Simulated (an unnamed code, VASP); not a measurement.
## Ir: VASP beside the unnamed code

Aim: how closely do two programs agree when they are given the same cell, functional and k mesh? The cell is taken from a series of runs on this material, whose earlier steps may have relaxed, scaled, displaced or heated it; both programs get it as it stands. Other levels of theory on this material are compared in a session of their own.

Method: plane waves, with VASP 6.6.1 beside it; zone-centre phonons at LDA, in the unnamed code.

## 1. The structure

The cell holds 3 atoms: 3 Ir. Cell: a = 2.633 Å, b = 2.633 Å, c = 31.480 Å, α = 90.0°, β = 90.0°, γ = 90.0°. It derives from Ir. Vacuum lies along c.

## 2. The unnamed code: zone-centre phonons, LDA

The unnamed code runs on its PAW soft_1 files.

Second derivatives magnify differences that forces hide, and they need a tight electronic threshold.

Contents of input.yaml:

```yaml
crystal:
  lattice:
    - [1.8619228405, 1.8619228405, 0.0]
    - [-1.8619228405, 1.8619228405, 0.0]
    - [0.0, 0.0, 31.47998304]
  atoms:
    - { symbol: Ir, position: [0.0, 0.0, 0.2081712661] }
    - { symbol: Ir, position: [0.5, 0.5, 0.2674715545] }
    - { symbol: Ir, position: [0.0, 0.0, 0.3267718429] }
  periodic: [true, true, false]
kpoints:
  mp_grid: { grid: [16, 16, 1] }
hamiltonian:
  xc: lda
  pseudopotentials: { kind: paw, paw: { folder: soft_1 }, xc_functional: pbe }
scf:
  occupations: { method: methfessel_paxton, width: 0.2 }
output:
  eigenvalues: true
phonons:
  method: dfpt
```

Launch:

```sh
$ dft run input.yaml --threads 4 --pin off --max-ram 16384MiB --backend cpu --events-out ev --progress --plain --runs-dir out
```

Numbers of over 12 decimals in the logs are rounded to 6 here.

Log:

```text
Warning: crystal.symmetry: narrowed to the stabiliser of the run's FFT grids — unitary ops 16 → 8. A phonons.method: dfpt run fills in the rows of the dynamical matrix that it does not solve by its symmetry operations, which is exact only for operations that map its FFT grids onto themselves: filled in by any other, the frequencies could depend on the order in which like atoms are typed, or, by more than the grids' own error, on where the crystal sits among the grids' points. Excluded: 8 operations. The run can therefore solve more perturbations, solve them on more k-points, or both, and cost more. [rest of the remark cut]
Engine: dft, aarch64-unknown-linux-gnu
Pseudopotentials: kind: paw
Pseudopotential: Ir, paw, valence charge 17, recommended cutoff 420 eV (normal), soft_1/Ir.paw
Functional definition: SPW92
  exchange = slater_x
  correlation = pw_c
Crystal: 3 atoms, lattice volume = 218.267 Å³
Basis set: ecut = 420 eV, 4293 PW (Γ), exchange–correlation on 36×36×432 points (8 copies of the dense FFT grid, shifted against one another)
Bands: 31, of which v1, the nominal top of the filled ones, is band 26 counted from 1 (25 counted from 0)
Symmetry: 16 space group operations
k-points: 73 of 256 (irreducible under 2 space group operations, time reversal used)
Non-local potential: Ir, projectors of the file, l = 0: 3, l = 1: 2, l = 2: 2, l = 3: 1
PAW form: soft (Blöchl's): semilocal exchange-correlation on the pseudo side does not see the compensation charge
PAW frozen core: Ir, regenerated for the run's functional, and the local potential with it (the file was generated under x = pbe(κ = 0.804, μ = 0.219515), c = pbe(β = 0.066725))
PAW one-centre angular grid: Ir, 590 points (default); XC on 64 Gauss nodes
Initial density: superposition of atomic densities (neutral atoms: chi_scale 0, normalization atom)
Initial wavefunctions: pseudopotential atomic-orbital guess
Functional: x = slater, c = lda
SCF iter   1: F=—  HF=-34991.117395 eV  |F-HF|=—  |Δ(HF+E_count)|=         —  Δρ=2.10e-2  dr2=1.96e0  ethr=3.10e-3  ⟨swp⟩=14.6  Hψ=18722  notcnv=0
preconditioner: auto → LDOS  [metal: Δε(μ)=0.015 eV  Ē_g=6.776 eV  σ=0.200 eV  W_gap=0.06  n_scr=20 (ndim 8)  ℏωp=13.1 eV  f_vac=0.748  D(μ)=3.44/eV (n_scr^D=16)  β→1.0]
SCF iter   2: F=—  HF=-34991.308883 eV  |F-HF|=—  |Δ(HF+E_count)|=   1.91e-1  S|Δr|=    0.00e0  Δρ=2.52e-2  dr2=2.71e0  ethr=3.10e-3  ⟨swp⟩=4.4  Hψ=7599  notcnv=0  defer=20
SCF iter   3: F=—  HF=-34990.599507 eV  |F-HF|=—  |Δ(HF+E_count)|=   7.09e-1  S|Δr|=    0.00e0  Δρ=5.30e-3  dr2=6.29e-2  ethr=3.10e-3  ⟨swp⟩=3.1  Hψ=5269  notcnv=0  defer=20
SCF iter   4: F=—  HF=-34990.607329 eV  |F-HF|=—  |Δ(HF+E_count)|=   7.82e-3  S|Δr|=    0.00e0  Δρ=3.26e-3  dr2=1.77e-2  ethr=1.23e-4  ⟨swp⟩=3.4  Hψ=5887  notcnv=0  defer=20
SCF iter   5: F=—  HF=-34990.601510 eV  |F-HF|=—  |Δ(HF+E_count)|=   5.82e-3  S|Δr|=    0.00e0  Δρ=1.13e-3  dr2=2.05e-3  ethr=3.48e-5  ⟨swp⟩=4.1  Hψ=5818  notcnv=0  defer=20
SCF iter   6: F=—  HF=-34990.600999 eV  |F-HF|=—  |Δ(HF+E_count)|=   5.11e-4  S|Δr|=    0.00e0  Δρ=5.41e-4  dr2=4.56e-4  ethr=4.02e-6  ⟨swp⟩=3.2  Hψ=5262  notcnv=0  defer=20
SCF iter   7: F=—  HF=-34990.600887 eV  |F-HF|=—  |Δ(HF+E_count)|=   1.12e-4  S|Δr|=    0.00e0  Δρ=3.12e-4  dr2=1.33e-4  ethr=8.94e-7  ⟨swp⟩=3.0  Hψ=3827  notcnv=0  defer=20
SCF iter   8: F=—  HF=-34990.600841 eV  |F-HF|=—  |Δ(HF+E_count)|=   4.59e-5  S|Δr|=    0.00e0  Δρ=4.41e-5  dr2=3.95e-6  ethr=2.62e-7  ⟨swp⟩=3.1  Hψ=5149  notcnv=0  defer=20
SCF iter   9: F=—  HF=-34990.601038 eV  |F-HF|=—  |Δ(HF+E_count)|=   1.97e-4  S|Δr|=    0.00e0  Δρ=6.68e-6  dr2=1.10e-7  ethr=7.74e-9  ⟨swp⟩=4.5  Hψ=6344  notcnv=0  defer=20
SCF iter  10: F=—  HF=-34990.601038 eV  |F-HF|=—  |Δ(HF+E_count)|=   9.66e-8  S|Δr|=    0.00e0  Δρ=1.25e-6  dr2=2.53e-9  ethr=2.15e-10  ⟨swp⟩=4.3  Hψ=6032  notcnv=0  defer=20
SCF iter  11: F=—  HF=-34990.601038 eV  |F-HF|=—  |Δ(HF+E_count)|=   9.53e-9  S|Δr|=    0.00e0  Δρ=4.24e-7  dr2=3.65e-10  ethr=4.96e-12  ⟨swp⟩=4.0  Hψ=5935  notcnv=0  defer=20
SCF iter  12: F=—  HF=-34990.601038 eV  |F-HF|=—  |Δ(HF+E_count)|=   2.62e-9  S|Δr|=    0.00e0  Δρ=1.15e-7  dr2=3.27e-11  ethr=1.00e-12  ⟨swp⟩=3.2  Hψ=5008  notcnv=0  defer=20
SCF iter  13: F=-34990.601038 eV  HF=-34990.601038 eV  |F-HF|=6.55e-11  |Δ(HF+E_count)|=   1.22e-9  S|Δr|=    0.00e0  Δρ=1.61e-8  dr2=4.79e-13  ethr=1.00e-12  ⟨swp⟩=19.9  Hψ=19925  notcnv=0
SCF 1 converged in 13 iterations: F = -34990.601038 eV  dr2 = 4.79e-13
  greatest PAW one-centre occupation: 1.000 electrons in one spin orbital (limit 2), on the Ir atom at site 1 (counted from 0), in its partial waves of l = 0
DFPT response loops at Γ: preconditioner auto → none (partly filled bands, converged f_vac=0.751); β = 0.50; Broyden in place of MSR1
SCF converged after 13 iterations
Stability not checked: this state was not tested for a lower state beside it, because cold or Methfessel-Paxton smearing, or corrected tetrahedra, fill the levels in a way that the test cannot read (fill_not_monotonic; see scf.lower_state_search)
Free energy (F): -34990.601038 eV
Harris-Foulkes:  -34990.601038 eV  (|F-HF|=6.55e-11)
Internal energy: -34990.601001 eV  (E = F + TS)
E sigma→0 (E₀):  -34990.601029 eV
Entropy (-TS):   -0.000038 eV (-0.013 meV/atom)
Fermi energy:    -5.803396 eV
Step filling:    the computed levels leave a gap of 0.0146 eV = 0.1 smearing widths at the electron count; against every level under it full and every level over it empty, smearing changes F+E_penalty+E_count by +1.323 meV and its σ→0 estimate by +1.332 meV
--- Per-component energies (eV) ---
  E_band       = -1842.199436
  E_kinetic    = 1623.945633
  E_local      = -208690.409630  (includes V_loc(G=0)·N_el)
  E_nonlocal   = 592.904060
  E_hartree    = 103130.320048
  E_xc         = -686.034243
  E_vxc        = -768.199420  (∫ρ·V_xc dr)
  E_paw        = -26983.361820  (= ΣΔE_a)
  E_vpaw       = -861.081231  (= ΣTr[D̂ρ^β])
  E_aug_tail   = 0.000996  (compensation charges beyond the density's cutoff)
  E_ewald      = 96020.798907
  E_core_change = 1.235049  (= ΣΔE_core)
  E_smearing   = -0.000038  (= −TS)
  E_closure    = 0.000000  (closes the sum)
  Σ components = -34990.601038   (vs F -34990.601038, Δ=0.00e0)
--- Band table (eV; the first three rows and the last of 73) ---
  k-point 0: bands = [... 22 lower, -6.6321, -6.6321, -6.5380, -6.4025, -5.0273, -4.5222, -4.5222, -4.4682, ... 1 higher]
  k-point 1: bands = [... 22 lower, -7.2323, -6.9318, -6.1989, -5.8489, -5.4441, -5.2329, -4.5760, -4.4158, ... 1 higher]
  k-point 2: bands = [... 22 lower, -7.3869, -7.3101, -6.2957, -6.0455, -5.6159, -5.1100, -4.8267, -4.3056, ... 1 higher]
  k-point 72: bands = [... 22 lower, -5.6794, -5.1542, -3.9312, -3.1144, -3.1106, -1.5350, -1.5350, 2.9295, ... 1 higher]
--- Phonons (Γ-DFPT): 6 representative perturbations + reference, on 73 of 256 k-points (Σ response iterations 35) ---
  ASR residual: 3.573e-4 → 0.000e0 eV/Å²; symmetrization residual: 9.560e-5 eV/Å²
  The last average, over the group as it would stand without the narrowing to the FFT grids, took up to 1.184e-5 eV/Å² of the zone centre's force constants
  ASR residual per site (eV/Å²): 1.49e-4 3.57e-4 1.73e-4
  Γ frequencies (cm⁻¹): 0.00 0.00 0.00 96.84 96.84 146.82 165.97 165.97 202.11
  non-analytic LO–TO correction: not included (Born effective charges unavailable; polar crystals: no LO–TO splitting at Γ)
```

The job ended after 2 min (4 threads of Arm Neoverse V1, shared host; peak memory 1.4 GiB).

(Continued in part 2 of 2.)

[Lines on the potential files, build, host, timing and source positions are cut from VASP's logs without a mark.]

[Logs are printed without paths, hosts, clocks, repeated set-up lines and the standing remarks that a program may print on its own settings, such as how far it seeks lower states.]

[Hosts, paths, dates, database ids (printed as entryN), source tags and the programs' standing remarks are cut or masked in the printed files.]
